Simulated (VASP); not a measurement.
Wanted: the native input for a VASP 6.6.1 run.

```
Task                   : relaxation of cell and atoms
Functional             : PBE
Potentials or basis    : VASP PAW PBE potentials, release 64 (Ca_sv, Sc_sv, Be)
Cutoff                 : 600 eV
k mesh                 : 6 × 6 × 2
Occupations            : gaussian, width 0.1 eV
Spin                   : no spin polarisation
Dipole correction      : no
Further INCAR settings : ALGO = Normal; EDIFF = 1e-07; IBRION = 2; EDIFFG = -0.04; NSW = 90; ISIF = 3
```

The structure of CaScBe2 lies in POSCAR:

```
CaScBe2
1.0
    3.1185373424      0.0000000000      0.0000000000
   -1.5592686712      2.7007325611      0.0000000000
    0.0000000000      0.0000000000     13.9570902036
Ca Sc Be
2 2 4
Direct
    0.3333333333      0.6666666667      0.7500000000
    0.6666666667      0.3333333333      0.2500000000
    0.0000000000      0.0000000000      0.5000000000
    0.0000000000      0.0000000000      0.0000000000
    0.3333333333      0.6666666667      0.4140000000
    0.6666666667      0.3333333333      0.9140000000
    0.6666666667      0.3333333333      0.5860000000
    0.3333333333      0.6666666667      0.0860000000
```

These files were run (other wordings do the same):

INCAR

```
ALGO = Normal
EDIFF = 1E-7
EDIFFG = -0.04
ENCUT = 600
GGA = PE
IBRION = 2
ISIF = 3
ISMEAR = 0
LASPH = T
LCHARG = F
LREAL = F
LWAVE = F
NELM = 80
NSW = 90
PREC = Accurate
SIGMA = 0.1
```

KPOINTS

```
k-points
0
Gamma
  6 6 2
```

Potentials or basis: VASP PAW PBE potentials, release 64 (Ca_sv, Sc_sv, Be).

The run is started by

```bash
$ cat potpaw_PBE.64/Ca_sv/POTCAR potpaw_PBE.64/Sc_sv/POTCAR potpaw_PBE.64/Be/POTCAR > POTCAR
$ mpirun -np 1 vasp_std > vasp.out
```

Results of the run:

```json
{
 "Relaxed volume": "21.11 Å³/atom",
 "Relaxed cell": "a = 3.538 Å, b = 3.538 Å, c = 15.578 Å, α = 90.00°, β = 90.00°, γ = 120.00°",
 "Space group after relaxing (to 0.1 Å)": "P6_3/mmc (No. 194)",
 "Energy gained by relaxing": "932.5 meV/atom",
 "Ionic steps": "15",
 "Pressure after relaxing": "0.0 GPa",
 "Band gap on the k mesh": "zero (bands 25 and 26 overlap by 1.98 eV)"
}
```

Caveat: the k points lie up to 0.34 Å⁻¹ apart in the final cell, too coarse for converged energies and pressures of a metal; the volume moved by over 15 % at a fixed basis, so the end points are rough; the highest band isn't always empty, so the run may have too few bands.

It took 24 min on 1 thread of Oxide Virtual Turin-like Processor (shared host), peak memory 0.29 GiB.

Follow-up:

The output of the VASP run above holds a warning:

```
Your highest band is occupied at some k-points! Unless you are
performing a calculation for an insulator or semiconductor, without
unoccupied bands, you have included TOO FEW BANDS!! Please increase
the parameter NBANDS in file INCAR to ensure that the highest band
is unoccupied at all k-points. It is always recommended to include
a few unoccupied bands to accelerate the convergence of
molecular-dynamics runs (even for insulators or semiconductors),
since the presence of unoccupied bands improves wavefunction
prediction and helps to suppress 'band-crossings'.
```

With 30 bands the highest one wasn't always empty. A run without an empty band can't tell whether further states should be occupied, and if they should, its results are off.

The run was repeated with this line in the INCAR, all else as before:

```
NBANDS = 42
```

The warning no longer appears.

|  | first run | second run |
| --- | --- | --- |
| relaxed volume per atom (Å³) | 21.11 | 21.11 |
| relaxed length of the first cell vector (Å) | 3.538 | 3.538 |
| relaxed length of the third cell vector (Å) | 15.578 | 15.584 |

Here the values hardly move, which could only be known by checking.

Both runs used VASP 6.6.1, the later one in a build with local bug fixes. The second took 12 min on one core of an Intel Xeon 6975P-C, on a shared host.
